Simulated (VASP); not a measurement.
# Al5Sn (P6/mmm) in VASP: further runs

One crystal, Al5Sn, is run at these levels: PBE; tasks: relaxation of cell and atoms, single point.

Program: VASP 6.6.1. These are calculated values, not measurements. Logs are shortened: lines on timing, memory, paths and dates and some standing lists are left out, and cuts for length are marked.

## 1. The undisturbed crystal

Symmetry: P6/mmm, No. 191, hexagonal system. Conventional cell: a = 5.501 Å, b = 5.501 Å, c = 4.543 Å, α = 90.00°, β = 90.00°, γ = 120.00°. Al (site symmetry mmm) has 8 Al at 2.75 to 2.77 Å as nearest neighbours. Al (site symmetry -6m2) is surrounded by 9 Al at 2.77 to 3.18 Å and 3 Sn at 3.18 Å. Sn (site symmetry 6/mmm) has 18 Al at 3.18 to 3.57 Å as nearest neighbours.

The cell was built by a generator and needn't be a form met in nature.

## 2. Relaxation of cell and atoms, PBE (species swapped into the CeFe5 type (P6/mmm, No. 191))

INCAR

```
PREC = Accurate
ENCUT = 600
EDIFF = 1E-6
ISMEAR = 0
SIGMA = 0.1
LREAL = F
LASPH = T
NELM = 100
ALGO = Fast
ISIF = 3
LWAVE = F
LCHARG = F
GGA = PE
IBRION = 2
NSW = 100
EDIFFG = -0.01
```

KPOINTS

```
regular mesh
0
Gamma
  9 9 8
```

POSCAR

```
Al5Sn
1.0
    5.5589711789      0.0000000000      0.0000000000
   -2.7794855895      4.8142102598      0.0000000000
    0.0000000000      0.0000000000      4.4637568441
Al Sn
5 1
Direct
    0.0000000000      0.5000000000      0.5000000000
    0.3333333333      0.6666666667      0.0000000000
    0.6666666667      0.3333333333      0.0000000000
    0.5000000000      0.0000000000      0.5000000000
    0.5000000000      0.5000000000      0.5000000000
    0.0000000000      0.0000000000      0.0000000000
```

Potentials or basis: VASP PAW PBE potentials, release 64 (Al, Sn_d).

Run with:

```sh
$ cat potpaw_PBE.64/Al/POTCAR potpaw_PBE.64/Sn_d/POTCAR > POTCAR
$ mpirun -np 1 vasp_std > vasp.out
```

OUTCAR:

```text
PREC = Accurate
   ENCUT = 600
   EDIFF = 1E-6
   ISMEAR = 0
   LREAL = F
   LASPH = T
   NELM = 100
   ISIF = 3
   GGA = PE
   IBRION = 2
   NSW = 100
   EDIFFG = -0.01

 ion  position               nearest neighbor table
   1  0.000  0.500  0.500-   2 2.75   3 2.75   2 2.75   3 2.75   4 2.78   4 2.78   5 2.78   5 2.78

   2  0.333  0.667  0.000-   4 2.75   4 2.75   1 2.75   1 2.75   5 2.75   5 2.75   3 3.21   3 3.21
                             6 3.21   6 3.21   6 3.21   3 3.21
   3  0.667  0.333  0.000-   4 2.75   4 2.75   1 2.75   1 2.75   5 2.75   5 2.75   2 3.21   2 3.21
                             6 3.21   6 3.21   6 3.21   2 3.21
   4  0.500  0.000  0.500-   2 2.75   3 2.75   2 2.75   3 2.75   1 2.78   1 2.78   5 2.78   5 2.78

   5  0.500  0.500  0.500-   2 2.75   3 2.75   2 2.75   3 2.75   4 2.78   4 2.78   1 2.78   1 2.78

   6  0.000  0.000  0.000-   2 3.21   3 3.21   2 3.21   3 3.21   3 3.21   2 3.21

  LATTYP: Found a hexagonal cell.
 ALAT       =     5.5589711789
 C/A-ratio  =     0.8029825485

  Lattice vectors:

 A1 = (   5.5589711789,   0.0000000000,   0.0000000000)
 A2 = (  -2.7794855895,   4.8142102598,   0.0000000000)
 A3 = (   0.0000000000,   0.0000000000,   4.4637568441)

Analysis of symmetry for initial positions (statically):
=====================================================================
 Subroutine PRICEL returns:
 Original cell was already a primitive cell.

 Routine SETGRP: Setting up the symmetry group for a
 hexagonal supercell.

 Subroutine GETGRP returns: Found 24 space group operations
 (whereof 24 operations were pure point group operations)
 out of a pool of 24 trial point group operations.

The static configuration has the point symmetry D_6h.

Analysis of symmetry for dynamics (positions and initial velocities):
=====================================================================
 Subroutine PRICEL returns:
 Original cell was already a primitive cell.

 Routine SETGRP: Setting up the symmetry group for a
 hexagonal supercell.

 Subroutine GETGRP returns: Found 24 space group operations
 (whereof 24 operations were pure point group operations)
 out of a pool of 24 trial point group operations.

The dynamic configuration has the point symmetry D_6h.

 Subroutine INISYM returns: Found 24 space group operations
 (whereof 24 operations are pure point group operations),
 and found     1 'primitive' translations

----------------------------------------------------------------------------------------

                                     Primitive cell

  volume of cell :     119.4593
[... 106 lines left out ...]
   TEBEG  =    0.0;   TEEND  =   0.0 temperature during run
   PSTRESS=    0.0 pullay stress
   NELECT =      29.0000    total number of electrons
   NUPDOWN=      -1.0000    fix difference up-down
   EMIN   =  10.00;   EMAX   =-10.00  energy-range for DOS
   EFERMI =   0.00;   METHOD = LEGACY
   ISMEAR =     0;   SIGMA  =   0.10  broadening in eV -4-tet -1-fermi 0-gaus
   EFERMI_NEDOS =   21; number of points for ismear=-14 and -15
   IALGO  =     68    algorithm
   IMIX   =      4    mixing-type and parameters
     AMIX     =   0.40;   BMIX     =  1.00
     AMIX_MAG =   1.60;   BMIX_MAG =  1.00
  volume/ion in A,a.u.               =      19.91       134.36
  Fermi-wavevector in a.u.,A,eV,Ry     =   1.021255  1.929892 14.190354  1.042962
  Thomas-Fermi vector in A             =   2.154870
   LORBIT       =      0    0 simple, 1 ext, 2 COOP (PROOUT), +10 PAW based schemes
   GGA     = PE    functional components
   LHFCALC =     F    Hartree Fock is set to
   AEXX    =    0.0000 exact exchange contribution
   IVDW    =     0    specifies the selected vdW correction
   LEPSILON=     F    determine dielectric tensor
   LRPA    =     F    only Hartree local field effects (RPA)
 conjugate gradient relaxation of ions
 non-spin polarized calculation
 RMM-DIIS sequential band-by-band and
 Gauss-broadening in eV      SIGMA  =   0.10
  energy-cutoff  :      600.00
  volume of cell :      119.46
 maximum number of plane-waves:      4008
 NGX is ok and might be reduce to    48
   NGX = 23   NGY = 23   NGZ = 17

--------------------------------------- Ionic step        1  -------------------------------------------

 number of electron      28.9999995 magnetization

 Free energy of the ion-electron system (eV)
  ---------------------------------------------------
  ext. energy  EPLUGINS =         0.00000000
  ---------------------------------------------------
  free energy    TOTEN  =       -21.52817142 eV

  energy without entropy =      -21.51476621  energy(sigma->0) =      -21.52146882

------------------------ aborting loop because EDIFF is reached ----------------------------------------

  FORCE on cell =-STRESS in cart. coord.  units (eV):
  Direction    XX          YY          ZZ          XY          YZ          ZX
  --------------------------------------------------------------------------------------
  -------------------------------------------------------------------------------------
  Total       -0.7591228     -0.7591228      1.4467750      0.0000000     -0.0000000      0.0000000
  in kB      -10.1812858    -10.1812858     19.4040135      0.0000000     -0.0000000      0.0000000
  external PRESSURE =      -0.3195194 kB  Pullay stress =       0.0000000 kB
[... 147 lines left out ...]
--------------------------------------- Ionic step        5  -------------------------------------------

 number of electron      29.0000002 magnetization

 Free energy of the ion-electron system (eV)
  ---------------------------------------------------
  ext. energy  EPLUGINS =         0.00000000
  ---------------------------------------------------
  free energy    TOTEN  =       -21.54953553 eV

  energy without entropy =      -21.53658590  energy(sigma->0) =      -21.54306071

 E-fermi :   7.1272     XC(G=0):  -9.8883

 val. band max:        7.1096293424   @ k =   0.1111   0.1111   0.0000
 cond. band min:       7.1323971151   @ k =   0.1111   0.1111   0.5000
 fundamental gap:      0.0227677727
 Fermi energy:         7.1272299912

 k-point     1 :       0.0000    0.0000    0.0000
  band No.  band energies     occupation
      1     -14.3950      2.00000
      2     -14.3754      2.00000
      3     -14.3754      2.00000
      4     -14.3622      2.00000
      5     -14.3622      2.00000
      6      -3.5374      2.00000
[... 481 lines left out ...]
      5     -14.3615      2.00000
      6      -1.3727      2.00000
[... 10 lines left out ...]
     17       8.6784      0.00000
     18      10.3528      0.00000

 [... further k-points ...]
[... 5 lines left out ...]
  --------------------------------------------------------------------------------------
  -------------------------------------------------------------------------------------
  Total        0.0101530      0.0101530      0.0358596     -0.0000000      0.0000000      0.0000000
  in kB        0.1367479      0.1367479      0.4829819     -0.0000000      0.0000000      0.0000000
  external PRESSURE =       0.2521592 kB  Pullay stress =       0.0000000 kB
[... 21 lines left out ...]
  FREE ENERGIE OF THE ION-ELECTRON SYSTEM (eV)
  ---------------------------------------------------
  free  energy   TOTEN  =       -21.5495355265 eV

  energy  without entropy=      -21.5365859001  energy(sigma->0) =      -21.54306071

 reached required accuracy - stopping structural energy minimisation
```

OSZICAR:

```text
N       E                     dE             d eps       ncg     rms          rms(c)
DAV:   1     0.153173948744E+03    0.15317E+03   -0.13151E+04  2160   0.171E+03
DAV:   2    -0.594573942126E+01   -0.15912E+03   -0.15482E+03  2226   0.357E+02
DAV:   3    -0.214039146371E+02   -0.15458E+02   -0.14634E+02  2758   0.983E+01
[... 42 lines left out ...]
RMM:   2    -0.215497923739E+02    0.11577E-02   -0.20631E-03  2565   0.557E-01    0.930E-02
RMM:   3    -0.215495346880E+02    0.25769E-03   -0.94572E-04  2352   0.351E-01    0.138E-02
RMM:   4    -0.215495330502E+02    0.16378E-05   -0.11514E-04  2832   0.910E-02    0.713E-03
RMM:   5    -0.215495347805E+02   -0.17304E-05   -0.22928E-05  2910   0.452E-02    0.504E-03
RMM:   6    -0.215495355265E+02   -0.74596E-06   -0.51238E-06  1954   0.262E-02
   5 F= -.21549536E+02 E0= -.21543061E+02  d E =-.123857E-03
```

Run time: 4.8 min. Hardware: 1 thread of Intel Xeon Platinum 8559C (Emerald Rapids), shared host; peak memory 0.39 GiB.

What came out:

- Free energy: -21.5495 eV
- Relaxed volume: 19.83 Å³/atom
- Relaxed cell: a = 5.499 Å, b = 5.499 Å, c = 4.543 Å, α = 90.00°, β = 90.00°, γ = 120.00°
- Space group after relaxing (to 0.05 Å): P6/mmm (No. 191)
- Energy gained by relaxing: 3.6 meV/atom
- Ionic steps: 5
- Pressure after relaxing: 0.0 GPa

Step by step:
```
step  energy change (eV)  largest force (eV/Å)  pressure (GPa)  volume (Å³)
   1              0.0000                0.0000           -0.03       119.46
   2             -0.0181                0.0000           -0.15       119.38
   3             -0.0212                0.0000           -0.13       119.31
   4             -0.0212                0.0000           -0.15       119.32
   5             -0.0214                0.0000            0.03       118.96
```

Final structure:
```cif
data_structure
_symmetry_space_group_name_H-M 'P 1'
_symmetry_Int_Tables_number 1
_cell_length_a 5.4988
_cell_length_b 5.4988
_cell_length_c 4.5427
_cell_angle_alpha 90.000
_cell_angle_beta 90.000
_cell_angle_gamma 120.000
_cell_volume 118.96
loop_
_atom_site_label
_atom_site_type_symbol
_atom_site_fract_x
_atom_site_fract_y
_atom_site_fract_z
_atom_site_occupancy
Al1 Al 0.00000 0.50000 0.50000 1
Al2 Al 0.33333 0.66667 0.00000 1
Al3 Al 0.66667 0.33333 0.00000 1
Al4 Al 0.50000 0.00000 0.50000 1
Al5 Al 0.50000 0.50000 0.50000 1
Sn1 Sn 0.00000 0.00000 0.00000 1
```

Levels at points of the mesh, in eV from the Fermi level:
```
           k point  band 11  band 12  band 13  band 14  band 15  band 16  band 17  band 18
(0.00, 0.00, 0.00)    -3.69    -3.33    -3.33    -2.08     0.98     2.23     2.23     2.61
(0.00, 0.00, 0.50)    -2.24    -2.24    -2.14    -2.14    -1.95    -1.95    -1.09    -1.09
```

Caveat: the bands computed are all filled at some k points, so no gap is given.

(Part 1 of 2 ends here.)

A second look at the settings:

There is a warning in the output of one of the VASP runs behind these results (Al5Sn, PBE, 9×9×8 mesh):

```
Your highest band is occupied at some k-points! Unless you are
performing a calculation for an insulator or semiconductor, without
unoccupied bands, you have included TOO FEW BANDS!! Please increase
the parameter NBANDS in file INCAR to ensure that the highest band
is unoccupied at all k-points. It is always recommended to include
a few unoccupied bands to accelerate the convergence of
molecular-dynamics runs (even for insulators or semiconductors),
since the presence of unoccupied bands improves wavefunction
prediction and helps to suppress 'band-crossings'.
```

With 18 bands the highest one wasn't always empty. A run without an empty band can't tell whether further states should be occupied, and if they should, its results are off.

So the calculation was run again with this line in the INCAR, and nothing else changed:

```
NBANDS = 26
```

The warning no longer appears.

|  | first run | second run |
| --- | --- | --- |
| energy per atom, σ → 0 (eV) | -3.5905 | -3.5910 |
| relaxed volume per atom (Å³) | 19.83 | 19.82 |
| relaxed length of the first cell vector (Å) | 5.499 | 5.498 |
| relaxed length of the third cell vector (Å) | 4.543 | 4.544 |

Here the values hardly move, which could only be known by checking.

Both runs used VASP 6.6.1, the later one in a build with local bug fixes. The second took 7.1 min on one core of an Intel Xeon 6975P-C, on a shared host.
